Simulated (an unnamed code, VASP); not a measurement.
# Ta2Al (Ta-Al-Ta stack, (111) layers): VASP beside the unnamed code, part 2 of 2

One calculation is typed for both programs; each brings its own data sets. How far apart do they land? Of the first pair: The structure shown is the start of the unnamed-code relaxation below; VASP solves that cell, so the two are compared at the walk's first step.

VASP 6.6.1 and the unnamed code.

So far. Step 4 (Comparison): The largest component of a force difference here is 5 meV/Å. Where the cell holds vacuum, a pressure given here is an average over it and none of the material. Step 5 (unnamed code: relaxation, PBEsol): This is the run of step 2 again, met here at its other cell.

## Step 6: VASP: single point, PBEsol, relaxed cell, pair 2

Level of this step: PBEsol; plane waves and PAW (Ta_pv, Al) (VASP).

The same cell, functional, mesh and smearing now go to VASP, with its own data sets.

File INCAR:

```
SYSTEM = Ta2Al
PREC = Accurate
ENCUT = 400
EDIFF = 1E-06
NELM = 120
ISMEAR = 0
SIGMA = 0.1
LREAL = .FALSE.
ALGO = Normal
GGA = PS
NBANDS = 18
LASPH = .TRUE.
LORBIT = 11
LWAVE = .FALSE.
LCHARG = .FALSE.
ISIF = 2
LDIPOL = .TRUE.
IDIPOL = 3
DIPOL = 0.5 0.5 0.236
LVHAR = .TRUE.
GGA_COMPAT = .FALSE.
NELMDL = -8
KPAR = 2
```

File POSCAR:

```
Ta2Al
1.0
    2.7925600682      0.0000000000      0.0000000000
   -1.3962800341      2.4184279607      0.0000000000
    0.0000000000      0.0000000000     33.1530758754
Ta Al
2 1
Direct
    1.0000000000      0.0000000000      0.1650497186
    0.6666666666      0.3333333334      0.3078035412
    0.3333333333      0.6666666667      0.2364266299
```

File KPOINTS:

```
Automatic mesh
0
Gamma
12 12 1
0 0 0
```

PAW data sets: Ta_pv and Al (PBE family, release 64).

The run is started by

```
mpirun -np 2 vasp_std
```

Numbers of over 12 decimals in the logs are rounded to 6 here.

The log of the run:

```text
[banner, memory and clock lines left out]
running    2 mpi-ranks, on    1 nodes
[...]
[... a notice as in an earlier step ...]

 LDA part: xc-table for (Slater+PW92), standard interpolation
 POSCAR, INCAR and KPOINTS ok, starting setup
[...]
entering main loop
       N       E                     dE             d eps       ncg     rms          rms(c)
DAV:   1     0.113532915497E+03    0.11353E+03   -0.11940E+04   908   0.857E+02
DAV:   2    -0.226807796044E+02   -0.13621E+03   -0.13493E+03   952   0.223E+02
DAV:   3    -0.283221283113E+02   -0.56413E+01   -0.55135E+01   924   0.417E+01
DAV:   4    -0.284582891778E+02   -0.13616E+00   -0.13516E+00  1062   0.571E+00
[...]
DAV:  23    -0.266015671771E+02   -0.51015E-05   -0.21863E-07   470   0.151E-03    0.246E-04
DAV:  24    -0.266015689693E+02   -0.17922E-05   -0.37640E-08   394   0.869E-04    0.318E-04
DAV:  25    -0.266015695714E+02   -0.60212E-06   -0.15355E-08   390   0.508E-04
   1 F= -.26601570E+02 E0= -.26590433E+02  d E =-.222732E-01
```

Parts of OUTCAR (step 6):

```text
  Total        0.0373230      0.0373230     -0.0008342      0.0000000      0.0000000     -0.0000000
  in kB        0.2670712      0.2670712     -0.0059692      0.0000000      0.0000000     -0.0000000
  external PRESSURE =       0.1760577 kB  Pullay stress =       0.0000000 kB

 POSITION                                       TOTAL-FORCE (eV/Angst)
 -----------------------------------------------------------------------------------
      0.00000      0.00000      5.47191        -0.000000      0.000000     -0.006327
      1.39628      0.80614     10.20463         0.000000      0.000000      0.006327
     -0.00000      1.61229      7.83827        -0.000000     -0.000000      0.000000
 -----------------------------------------------------------------------------------
    total drift:                                0.000000     -0.000000      0.000184

  FREE ENERGIE OF THE ION-ELECTRON SYSTEM (eV)
  ---------------------------------------------------
  free  energy   TOTEN  =       -26.6015695714 eV

  energy  without entropy=      -26.5792963607  energy(sigma->0) =      -26.59043297

[... 1 part as in an earlier step ...]

[... 2 further parts left out ...]
[key lines of the parts left out:]
E-fermi :  -2.8702
```

The run ends at a pressure of 0.02 GPa, with forces up to 0.0063 eV/Å.

## Step 7: Comparison

What differs besides the data sets and the points named for the pairs above, as far as they apply: the data sets hold 29 valence electrons in the unnamed code (on its default PAW (the set named soft_2) files) and 25 in VASP. Total energies have different zeros and are not compared.

The largest component of a force difference here is 6 meV/Å. Where the cell holds vacuum, a pressure given here is an average over it and none of the material.

## Step 8: unnamed code: zone-centre phonons, PBEsol

Second derivatives magnify differences that forces hide, and they need a tight electronic threshold.

The cell is taken from a series of runs on this material, whose earlier steps may have relaxed, scaled, displaced or heated it; both programs get it as it stands.

File input.yaml:

```yaml
crystal:
  lattice:
    - [2.7920637425, 0.0, 0.0]
    - [-1.3960318712, 2.41799813, 0.0]
    - [0.0, 0.0, 33.1530758754]
  atoms:
    - { symbol: Ta, position: [0.0, 0.0, 0.1650339095] }
    - { symbol: Al, position: [0.3333333333, 0.6666666667, 0.2364266299] }
    - { symbol: Ta, position: [0.6666666667, 0.3333333333, 0.3078193503] }
  periodic: [true, true, false]
kpoints:
  mp_grid: { grid: [6, 6, 1] }
hamiltonian:
  xc: pbesol
scf:
  occupations: { method: methfessel_paxton, width: 0.2 }
output:
  eigenvalues: true
phonons:
  method: dfpt
  qmesh: [2, 2, 1]
  temperatures: { t_max: 1000, t_step: 50 }
  qpath:
    path:
      - [0.0, 0.0, 0.0]
      - [0.5, 0.0, 0.0]
      - [0.33333333, 0.33333333, 0.0]
      - [0.0, 0.0, 0.0]
    npoints: 10
```

The run is started by

```
dft run input.yaml --threads 4 --pin off --max-ram 16384MiB --backend cpu --events-out ev --progress --plain --runs-dir out
```

The log of the run:

```text
[...]
largest difference from the sums on the solved wave vectors: F 1.42e-1 eV, S 2.01e-4 and C_V 5.97e-5 eV/K
  zero-point energy: 0.077947 eV/cell   skipped modes (ω ≤ 0): 8, of them read as no rigid motion or as one in doubt: 5 (5.325e-2 modes/cell left out, lowest -14.23 cm⁻¹)   left out of the sums: 6.41e-3 of the cell's modes: C_V's classical limit lies that fraction below 3 k_B per atom; for a crystal, a wire or a layer, F and S can be off by more, and a phonons.interpolated_qmesh denser along its periods is the remedy for the sampling
[key lines of the parts left out:]
SCF converged after 11 iterations
Free energy (F): -20134.894834 eV
Fermi energy:    -5.681203 eV
```

It took 37 s on 4 threads of Arm Neoverse V1, shared host; peak memory 0.77 GiB.

## Step 9: VASP: zone-centre phonons, PBEsol

The same cell, functional, mesh and smearing now go to VASP, with its own data sets.

Changes to INCAR since step 6:

```diff
@@ -2,7 +2,7 @@
 PREC = Accurate
-ENCUT = 400
-EDIFF = 1E-06
+ENCUT = 500
+EDIFF = 1E-08
 NELM = 120
-ISMEAR = 0
-SIGMA = 0.1
+ISMEAR = 1
+SIGMA = 0.2
 LREAL = .FALSE.
@@ -20,2 +20,3 @@
 LVHAR = .TRUE.
+IBRION = 8
 GGA_COMPAT = .FALSE.
```

File POSCAR:

```
Ta2Al
1.0
    2.7920637425      0.0000000000      0.0000000000
   -1.3960318712      2.4179981300      0.0000000000
    0.0000000000      0.0000000000     33.1530758754
Ta Al
2 1
Direct
    1.0000000000      0.0000000000      0.1650339095
    0.6666666666      0.3333333334      0.3078193503
    0.3333333333      0.6666666667      0.2364266299
```

File KPOINTS:

```
Automatic mesh
0
Gamma
6 6 1
0 0 0
```

The run is started by

```
mpirun -np 2 vasp_std
```

The log of the run:

```text
[... set-up lines as in an earlier step ...]
 entering main loop
       N       E                     dE             d eps       ncg     rms          rms(c)
DAV:   1     0.138385468974E+03    0.13839E+03   -0.12826E+04   332   0.103E+03
DAV:   2    -0.212943877024E+02   -0.15968E+03   -0.15821E+03   346   0.242E+02
DAV:   3    -0.281783690192E+02   -0.68840E+01   -0.67603E+01   376   0.456E+01
DAV:   4    -0.283755455453E+02   -0.19718E+00   -0.19609E+00   378   0.674E+00
[...]
DAV:  29    -0.265546066256E+02   -0.36383E-07   -0.15130E-10   150   0.734E-05    0.178E-05
DAV:  30    -0.265546066383E+02   -0.12680E-07   -0.77370E-11   150   0.606E-05    0.820E-06
DAV:  31    -0.265546066411E+02   -0.28240E-08    0.11496E-11   150   0.363E-05
   1 F= -.26554607E+02 E0= -.26552087E+02  d E =-.756033E-02
 Linear response reoptimize wavefunctions to high precision
DAV:   1    -0.265546066420E+02   -0.85902E-09    0.28564E-11   150   0.170E-05
DAV:   2    -0.265546066421E+02   -0.16189E-09    0.29371E-11   150   0.108E-05
[...]
RMM:  10    -0.307964437683E-02   -0.10706E-07   -0.22115E-09   868   0.414E-05    0.245E-05
RMM:  11    -0.307965471669E-02   -0.10340E-07   -0.27247E-10   956   0.255E-05    0.621E-06
RMM:  12    -0.307965598959E-02   -0.12729E-08   -0.30428E-10   941   0.160E-05    0.135E-06
 first order change of Fermi-energy  -0.20213E-02
 force on displaced ion       3 direction 1 :  -1.923   0.000   0.000
 Linear response progress:
  Degree of freedom:   4/  4
       N       E                     dE             d eps       ncg     rms          rms(c)
RMM:   1    -0.144763359734E+00   -0.14476E+00   -0.93364E-01   654   0.217E+00
RMM:   2    -0.205001852466E+00   -0.60238E-01   -0.15622E+00   390   0.950E-01    0.101E+00
RMM:   3    -0.714982482744E+01   -0.69448E+01   -0.25085E+00   620   0.312E+00    0.162E+01
RMM:   4    -0.370104879432E-01    0.71128E+01   -0.87576E-01   569   0.269E+00    0.412E-01
[...]
RMM:  21    -0.207773972895E-01    0.47850E-07   -0.10294E-09   456   0.344E-05    0.567E-06
RMM:  22    -0.207773709406E-01    0.26349E-07   -0.53594E-10   444   0.318E-05    0.518E-07
RMM:  23    -0.207773696404E-01    0.13002E-08    0.53574E-09   414   0.273E-05    0.941E-07
 first order change of Fermi-energy   0.39564E-01
 force on displaced ion       3 direction 3 :   0.000   0.000  -0.487
 Linear response finished
```

Parts of OUTCAR (step 9):

```text
  Total       -1.0910970     -1.0910970      0.3962277     -0.0000000      0.0000000      0.0000000
  in kB       -7.8103200     -7.8103200      2.8362879     -0.0000000      0.0000000      0.0000000
  external PRESSURE =      -4.2614507 kB  Pullay stress =       0.0000000 kB

 POSITION                                       TOTAL-FORCE (eV/Angst)
 -----------------------------------------------------------------------------------
      0.00000      0.00000      5.47138        -0.000000      0.000000     -0.086729
      1.39603      0.80600     10.20516         0.000000     -0.000000      0.086729
     -0.00000      1.61200      7.83827         0.000000      0.000000     -0.000000
 -----------------------------------------------------------------------------------
    total drift:                                0.000000     -0.000000     -0.000074

[... 2 further parts left out ...]
```

Energies printed during the response cycles are not total energies of the cell.

## Step 10: Side by side

What differs besides the data sets and the points named for the pairs above, as far as they apply: VASP's run holds the zone centre alone; the data sets hold 29 valence electrons in the unnamed code (on its default PAW (the set named soft_2) files) and 25 in VASP; the cutoff is 420 eV in the unnamed code and 500 eV in VASP. Total energies have different zeros and are not compared.

The two programs side by side:

```
                              quantity  unnamed   VASP  difference
frequency 1 of the sorted lists (cm⁻¹)     0.0  -257.3      +257.3
```

That frequency is where the two lists differ most. Here are all the zone-centre modes by rising frequency (cm⁻¹; imaginary ones negative). Three are rigid translations and should lie at zero:

```
program                                                      modes
 unnamed      0.0, 0.0, 0.0, 22.4, 22.4, 97.9, 144.3, 144.3, 298.3
   VASP  -257.3, -0.1, -0.1, 22.2, 22.2, 98.5, 144.3, 144.3, 346.7
```

Not compared: the zone-centre modes one by one (VASP has an acoustic mode far from zero). Where the cell holds vacuum, a pressure given here is an average over it and none of the material.

## Step 11: Further runs

Further runs change the set-up of one program: the unnamed code's method, potentials or start, or VASP's data sets, cutoff or form of LDA. The table gives that difference for each run.

```
                                    run  frequency 1 of the sorted lists (cm⁻¹)
                               as above                                     257
VASP with the data sets Ta_sv_GW and Al                                     498
```

## Step 12: Outcome

| Property | Result |
| --- | --- |
| r.m.s. force difference (single point, PBEsol, start cell, pair 1) | 2.3 meV/Å |
| r.m.s. force difference (single point, PBEsol, relaxed cell, pair 2) | 3.0 meV/Å |
| difference in frequency 1 of the sorted lists (zone-centre phonons, PBEsol) | 257 cm⁻¹ |

**Reading.** The r.m.s. force difference is 3.0 meV/Å (single point, PBEsol, relaxed cell, pair 2), within the 12 meV/Å picked in this series as the mark of a large difference. The data sets hold unlike numbers of valence electrons (29 in the unnamed code and 25 in VASP), so part of the differences may come from the potentials. Zone-centre phonons, PBEsol, VASP with the data sets Ta_sv_GW and Al: the difference in frequency 1 of the sorted lists goes from 257 to 498 cm⁻¹. 1 further pair of this series is not shown here. How closely two codes agree says nothing of how well the functional describes the real material.

## Correction: the dipole correction in a response run

The input of VASP's phonon run in step 9 combines linear response (IBRION = 8) with the dipole correction (LDIPOL). VASP doesn't warn of that, but in this version the combination can spoil the modes that move atoms along the normal. The modes show it: a free slab can be moved in any direction at no cost, so three of them must be zero, yet only two lie within 10 cm⁻¹ of zero.

The rerun leaves the dipole correction out. Changes to INCAR:

```diff
-LDIPOL = .TRUE.
-IDIPOL = 3
-DIPOL = 0.5 0.5 0.236
-LVHAR = .TRUE.
```

Before and after:

| run | LDIPOL |
| --- | --- |
| first run | on |
| rerun | off |
| finite displacements | on |

The modes in cm⁻¹, with imaginary ones negative and each column sorted, so that a row need not be the same vibration throughout:

| no. | first run | rerun | finite displacements | unnamed code, unchanged |
| --- | --- | --- | --- | --- |
| 1 | -257.3 | -0.1 | 0.0 | 0.0 |
| 2 | -0.1 | -0.1 | 0.0 | 0.0 |
| 3 | -0.1 | -0.1 | 0.0 | 0.0 |
| 4 | 22.2 | 22.2 | 22.2 | 22.4 |
| 5 | 22.2 | 22.2 | 22.2 | 22.4 |
| 6 | 98.5 | 98.1 | 98.1 | 97.9 |
| 7 | 144.3 | 144.3 | 144.3 | 144.3 |
| 8 | 144.3 | 144.3 | 144.3 | 144.3 |
| 9 | 346.7 | 299.2 | 299.2 | 298.3 |

Finite displacements (IBRION = 6) are an independent check, and do work with the dipole correction. Row by row, the rerun and that check differ by at most 0.1 cm⁻¹. The first run was on 2 MPI ranks of AMD EPYC 7R43 (Zen 3), shared host. The new runs used another build of VASP 6.6.1, on 4 MPI ranks of AMD EPYC (Zen 5) in a virtual machine, shared host.

The same test was made on these other runs of the study (modes are numbered from the lowest):

| run | quantity | first | rerun |
| --- | --- | --- | --- |
| PBEsol phonon run, Ta_sv_GW + Al | mode 1 (cm⁻¹) | -497.9 | -0.2 |
|  | mode 9 (cm⁻¹) | 545.9 | 299.5 |

The run with the data sets Ta_sv_GW and Al had the dipole correction on too, so the difference in frequency given for it above doesn't measure what the data sets change. Row by row, its rerun and the unnamed code differ by at most 1.3 cm⁻¹.

Row by row, the first run and the rerun differ most at no. 1 (-257.3 against -0.1 cm⁻¹) and no. 9 (346.7 against 299.2 cm⁻¹). Row by row, the rerun and the unnamed code differ by at most 1.0 cm⁻¹. These values supersede the first ones. Other numbers and conclusions that rest on the first run may be off too.

[Lines on the potential files, build, host, timing and source positions are cut from VASP's logs without a mark.]

[Logs are printed without paths, hosts, clocks, repeated set-up lines and the standing remarks that a program may print on its own settings, such as how far it seeks lower states.]

[Hosts, paths, dates, database ids (printed as entryN), source tags and the programs' standing remarks are cut or masked in the printed files.]

[VASP runs that did not converge can be left out without a line of their own.]
